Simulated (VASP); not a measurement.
# InAs: GW quasiparticle gap, part 6 of 6

How does the gap of InAs change from the starting functional to GW? The cell is of the zinc-blende type, one of the forms listed for this formula. The start is a cell from a database of measured crystal structures.

VASP 6.6.1, plane waves and PAW; the level of theory is named at each step.

So far, quasiparticle gap on the mesh (eV): step 6 (evGW0) 0.713. Also gap on the k-mesh (eV): step 4 (a start with a gap) 0.542.

The database entry behind the starting cell differs from later determinations by our own check (about 0.4 % short), so it need not match the best structure at ambient conditions.

## 7. QPGW0 (continued)

Level of this step: QPGW0 on HSE06; plane waves and PAW (In_d_GW, As_GW) (VASP).

From OUTCAR (step 7):

```text
   NELECT =      18.0000    total number of electrons

 E-fermi :   3.4079

 QP shifts <psi_nk| G(iteration)W_0 |psi_nk>: iteration 1
 k-point   1 :       0.0000    0.0000    0.0000
  band No. DFT-energies  QP-energies  QP-e(diag)   sigma(DFT)    Z            occupation
    ...
      6      -9.9359      -9.5019      -9.4948      -9.2502       0.6432       2.0000
      7       3.1368       2.8099       2.8111       2.7106       0.7641       2.0000
      8       3.1368       2.8099       2.8111       2.7106       0.7641       2.0000
      9       3.1368       2.8099       2.8112       2.7106       0.7641       2.0000
     10       3.6789       3.4958       3.4986       3.4493       0.7852       0.0000
     11       7.8172       7.5004       7.5011       7.4082       0.7727       0.0000
     12       7.8172       7.5004       7.5011       7.4082       0.7727       0.0000
     13       7.8172       7.5004       7.5011       7.4082       0.7727       0.0000
    ...

 k-point   2 :       0.1667    0.0000    0.0000
  band No. DFT-energies  QP-energies  QP-e(diag)   sigma(DFT)    Z            occupation
    ...
      6      -9.6263      -9.2158      -9.2149      -8.9974       0.6542       2.0000
      7       0.5737       0.2830       0.2861       0.1905       0.7505       2.0000
      8       2.7984       2.4678       2.4693       2.3673       0.7634       2.0000
      9       2.7984       2.4678       2.4693       2.3673       0.7634       2.0000
     10       5.0784       4.8609       4.8651       4.8053       0.7811       0.0000
     11       8.2452       7.9200       7.9223       7.8235       0.7658       0.0000
     12       8.2965       7.9751       7.9758       7.8785       0.7674       0.0000
     13       8.2965       7.9751       7.9758       7.8785       0.7674       0.0000
    ...

 QP shifts <psi_nk| G(iteration)W_0 |psi_nk>: iteration 2
 k-point   1 :       0.0000    0.0000    0.0000
  band No. DFT-energies  QP-energies  QP-e(diag)   sigma(DFT)    Z            occupation
    ...
      6      -9.5019      -9.4524      -9.4500      -9.4220       0.6502       2.0000
      7       2.8099       2.7239       2.7271       2.7016       0.7647       2.0000
      8       2.8099       2.7239       2.7271       2.7016       0.7647       2.0000
      9       2.8099       2.7239       2.7271       2.7016       0.7647       2.0000
     10       3.4958       3.4207       3.4206       3.4000       0.7851       0.0000
     11       7.5004       7.3989       7.4001       7.3703       0.7711       0.0000
     12       7.5004       7.3989       7.4001       7.3703       0.7711       0.0000
     13       7.5004       7.3989       7.4001       7.3704       0.7711       0.0000
    ...

 QP shifts <psi_nk| G(iteration)W_0 |psi_nk>: iteration 3
 k-point   1 :       0.0000    0.0000    0.0000
  band No. DFT-energies  QP-energies  QP-e(diag)   sigma(DFT)    Z            occupation
    ...
      6      -9.4524      -9.4848      -9.4839      -9.5007       0.6517       2.0000
      7       2.7239       2.6624       2.6665       2.6489       0.7648       2.0000
      8       2.7239       2.6624       2.6665       2.6489       0.7648       2.0000
      9       2.7239       2.6624       2.6665       2.6489       0.7648       2.0000
     10       3.4207       3.3831       3.3816       3.3709       0.7850       0.0000
     11       7.3989       7.3712       7.3725       7.3646       0.7712       0.0000
     12       7.3989       7.3712       7.3725       7.3646       0.7712       0.0000
     13       7.3989       7.3712       7.3725       7.3646       0.7712       0.0000
    ...

 QP shifts <psi_nk| G(iteration)W_0 |psi_nk>: iteration 4
 k-point   1 :       0.0000    0.0000    0.0000
  band No. DFT-energies  QP-energies  QP-e(diag)   sigma(DFT)    Z            occupation
    ...
      6      -9.4848      -9.5206      -9.5199      -9.5386       0.6520       2.0000
      7       2.6624       2.6178       2.6219       2.6094       0.7645       2.0000
      8       2.6624       2.6178       2.6219       2.6094       0.7645       2.0000
      9       2.6624       2.6178       2.6219       2.6094       0.7645       2.0000
     10       3.3831       3.3645       3.3626       3.3570       0.7850       0.0000
     11       7.3712       7.3664       7.3678       7.3668       0.7711       0.0000
     12       7.3712       7.3664       7.3678       7.3668       0.7711       0.0000
     13       7.3712       7.3664       7.3678       7.3668       0.7711       0.0000
    ...

[... 16 parts as in an earlier step ...]

[... 29 further parts left out ...]
```

This step gave:

```
quasiparticle gap on the mesh                 : 0.7467 eV
smallest direct quasiparticle gap on the mesh : 0.7467 eV
```

QP gap by iteration, by row:

```csv
iteration,gap (eV),direct gap (eV)
1,0.6859,0.6859
2,0.6968,0.6968
3,0.7207,0.7207
4,0.7467,0.7467
```

GW takes the gap from 0.542 to 0.747 eV. That is +34 meV against evGW0 on HSE06. The last pass still moved it by +26 meV. Spin-orbit coupling is left out. The value holds for 360 bands, ENCUTGW = 200 eV and this mesh, and isn't shown to be converged in them. VASP warns that the automatic setting of its frequency mesh failed and advises more k points, so the value is in doubt.

## 8. Summary

This step: GW series: evGW0 on HSE06, QPGW0 on HSE06; plane waves and PAW (VASP 6.6.1).

No new run; the numbers come from the runs before.

Cost is wall time times ranks on a shared host, with the step that makes the empty bands. GW runs:

```csv
level,bands,ENCUTGW (eV),NOMEGA,k mesh,starting gap (eV),quasiparticle gap (eV),direct gap (eV),cost (core minutes)
evGW0 on HSE06,360,200,48,6x6x6,0.5421,0.7127,0.7127,239.9
QPGW0 on HSE06,360,200,48,6x6x6,0.5421,0.7467,0.7467,476.5
```

## 9. Summary of results

```
evGW0 on HSE06, 360 bands, ENCUTGW 200 eV, NOMEGA 48, mesh 6×6×6 : 0.542 → 0.713 eV
QPGW0 on HSE06, 360 bands, ENCUTGW 200 eV, NOMEGA 48, mesh 6×6×6 : 0.542 → 0.747 eV
```

In words: evGW0 gives a quasiparticle gap of 0.713 eV on the mesh, 0.17 eV over the HSE06 gap on the same mesh. On this mesh the starting valence top lies at Γ and the conduction bottom at Γ, so the starting gap is direct. Over the final values of the levels run here the gap spans 0.713 to 0.747 eV. In evGW0 the first pass, which is the one-shot result, gives 0.687 eV and pass 4 gives 0.713 eV; the last pass changed the gap by +1 meV, so the loop is converged. In QPGW0 the first pass gives 0.686 eV and pass 4 gives 0.747 eV; the last pass changed the gap by +26 meV, so more passes would move it further. Bands, response cutoff and mesh weren't tested for convergence, and band edges off the mesh aren't seen. The orbitals give an independent-particle dielectric component as large as 38 on this mesh, so the screening is unlikely to be converged. In In_d_GW the d shell is in the valence without all the semicore s and p states of the same shell; those stay frozen in the core, and how far that moves the GW gap wasn't tested here. Spin-orbit coupling is left out; with In and As in the cell it can split or shift band edges, by an amount that depends on which atoms form them and isn't tested here. The given cell is kept, although it stands at +4.2 GPa at PBE and ENCUT = 300 eV, which holds the mismatch of the given cell with this functional and any basis-set error. VASP warned that the automatic setting of its frequency mesh failed, and advised more k points, in all GW runs. Those values are in doubt. Not tabulated here, as repeats of values shown or as unfit to read for their mesh, reference level or band range: eps2 curves (empty bands); eps1 curves and static values (empty bands).

Wall times in the study that this comes from, which may hold more runs than are used here (VASP, InAs, 2 atoms, k-mesh 6×6×6, cutoff 300 eV), all on 8 MPI ranks of Intel Xeon 6975P-C (Granite Rapids), shared host:

| run | level | bands | screening cutoff | wall time |
| --- | --- | --- | --- | --- |
| SCF and bands | PBE | – | – | 3.4 s |
| SCF | PBE | – | – | 1.6 s |
| SCF | HSE06 | – | – | 90 s |
| empty bands | HSE06 | – | – | 8.1 min |
| ALGO = EVGW0 | HSE06 | 360 | 200 eV | 22 min |
| ALGO = QPGW0 | HSE06 | 360 | 200 eV | 52 min |

Each time is that of one step. Some steps read the files of earlier runs, which need not all be listed here.

## Rerun on a finer frequency grid

The main run discussed here is shown in an earlier part, not in this one.

The log of the run of evGW0 on HSE06 for InAs with 360 bands and a gap of 0.713 eV flags a fault:

```text
 -----------------------------------------------------------------------------
|                                                                             |
|           W    W    AA    RRRRR   N    N  II  N    N   GGGG   !!!           |
|           W    W   A  A   R    R  NN   N  II  NN   N  G    G  !!!           |
|           W    W  A    A  R    R  N N  N  II  N N  N  G       !!!           |
|           W WW W  AAAAAA  RRRRR   N  N N  II  N  N N  G  GGG   !            |
|           WW  WW  A    A  R   R   N   NN  II  N   NN  G    G                |
|           W    W  A    A  R    R  N    N  II  N    N   GGGG   !!!           |
|                                                                             |
|     Automatic setting of frequency mesh for GW failed. Frequency mesh       |
|     properly not suitable for determining QP energies. Consider             |
|     increasing number of kpoints.                                           |
|                                                                             |
 -----------------------------------------------------------------------------
```

With NOMEGA = 48 and the range left to VASP, the grid reaches 234 eV, and near 10 eV its points lie 0.77 eV apart. Its first step, 0.25 eV, is too large beside a starting gap of 0.54 eV. The warning suggests more k points, but the grid itself can be refined on the same mesh. Unless CSHIFT is set, fewer frequencies also mean a wider broadening of the response, and a wide broadening shifts the quasiparticle levels.

The rerun takes more frequencies, sets the end of the grid's dense part (OMEGAMAX), and fixes CSHIFT so that grid and broadening can be tested one at a time. After a fresh ground state and empty bands, the GW step runs with these changes:

```diff
-NOMEGA = 48
+NOMEGA = 384
+MAXMEM = 1400
+OMEGAMAX = 30
+CSHIFT = 0.2
```

MAXMEM only caps each rank's memory. Started by `mpirun -np 30 vasp_std`, it gives these band edges in OUTCAR:

```text
 k-point   1 :       0.0000    0.0000    0.0000
  band No. old QP-enery  QP-energies   sigma(KS)   T+V_ion+V_H  V^pw_x(r,r')   Z            occupation Imag(sigma)
    ...
      9       2.8254       2.8218     -12.2902      15.1109     -13.1074       0.7569       2.0000       0.0207
     10       3.5360       3.5328     -10.4962      14.0281      -7.0119       0.7708       0.0000      -0.0599
```

One finer run alone wouldn't show convergence, so it is part of a series:

| run | NOMEGA | OMEGAMAX (eV) | CSHIFT (eV) | spacing near 10 eV (eV) | grid warning | gap (eV) | wall time |
| --- | --- | --- | --- | --- | --- | --- | --- |
| first run | 48 | default | default | 0.77 | yes | 0.713 | 22 min |
| the same again | 48 | default | default | 0.77 | yes | 0.714 | 37 min |
| test | 192 | 30 | 0.4 | 0.20 | no | 0.746 | 33 min |
| test | 192 | 30 | 0.2 | 0.20 | no | 0.709 | 28 min |
| rerun | 384 | 30 | 0.2 | 0.15 | no | 0.711 | 40 min |
| test | 384 | 30 | 0.1 | 0.15 | no | 0.698 | 37 min |

Doubling the grid from 192 to 384 points moves the gap by 2 meV, and the warning is gone. Halving the broadening from 0.4 to 0.2 eV moves it by 38 meV, and halving it again by 13 meV. So the frequency integration is now good to about 0.03 eV. Differences are taken before rounding. The first run was on 8 MPI ranks of Intel Xeon 6975P-C (Granite Rapids), shared host. The new runs used another build of VASP 6.6.1, on 30 MPI ranks of AMD EPYC (Zen 4) in a virtual machine, shared host.

These two GW runs were repeated in this way:

| run | first gap (eV) | rerun (eV) | change (eV) | NOMEGA | last doubling (eV) | wall time, on various hosts |
| --- | --- | --- | --- | --- | --- | --- |
| evGW0 on HSE06 | 0.713 | 0.711 | -0.002 | 48 → 384 | +0.002 | 22 min (8 ranks) → 40 min (30 ranks) |
| QPGW0 on HSE06 | 0.747 | 0.742 | -0.004 | 48 → 384 | -0.001 | 52 min (8 ranks) → 1.7 h (30 ranks) |

The gaps move by -0.004 to -0.002 eV. The reruns' values replace the first ones, but for the doubts below. Convergence in the bands, the response cutoff and the k mesh is a separate matter, which this test doesn't settle.

- QPGW0 on HSE06. Iterated levels are sensitive to grid and broadening: over the finer runs of its series the gap ranges from 0.73 to 0.78 eV, so the rerun's is at least that uncertain.

[Lines on the potential files, build, host, timing and source positions are cut from VASP's logs without a mark.]

[Logs are printed without paths, hosts, clocks, repeated set-up lines and the standing remarks that a program may print on its own settings, such as how far it seeks lower states.]

[Hosts, paths, dates, database ids (printed as entryN), source tags and the programs' standing remarks are cut or masked in the printed files.]

[Pressures printed for these runs are not shown converged in the cutoff: they can be off by several GPa and have the wrong sign.]

[In band tables of VASP the shares of atoms and orbitals are scaled to a sum of 1 inside the atoms' spheres.]
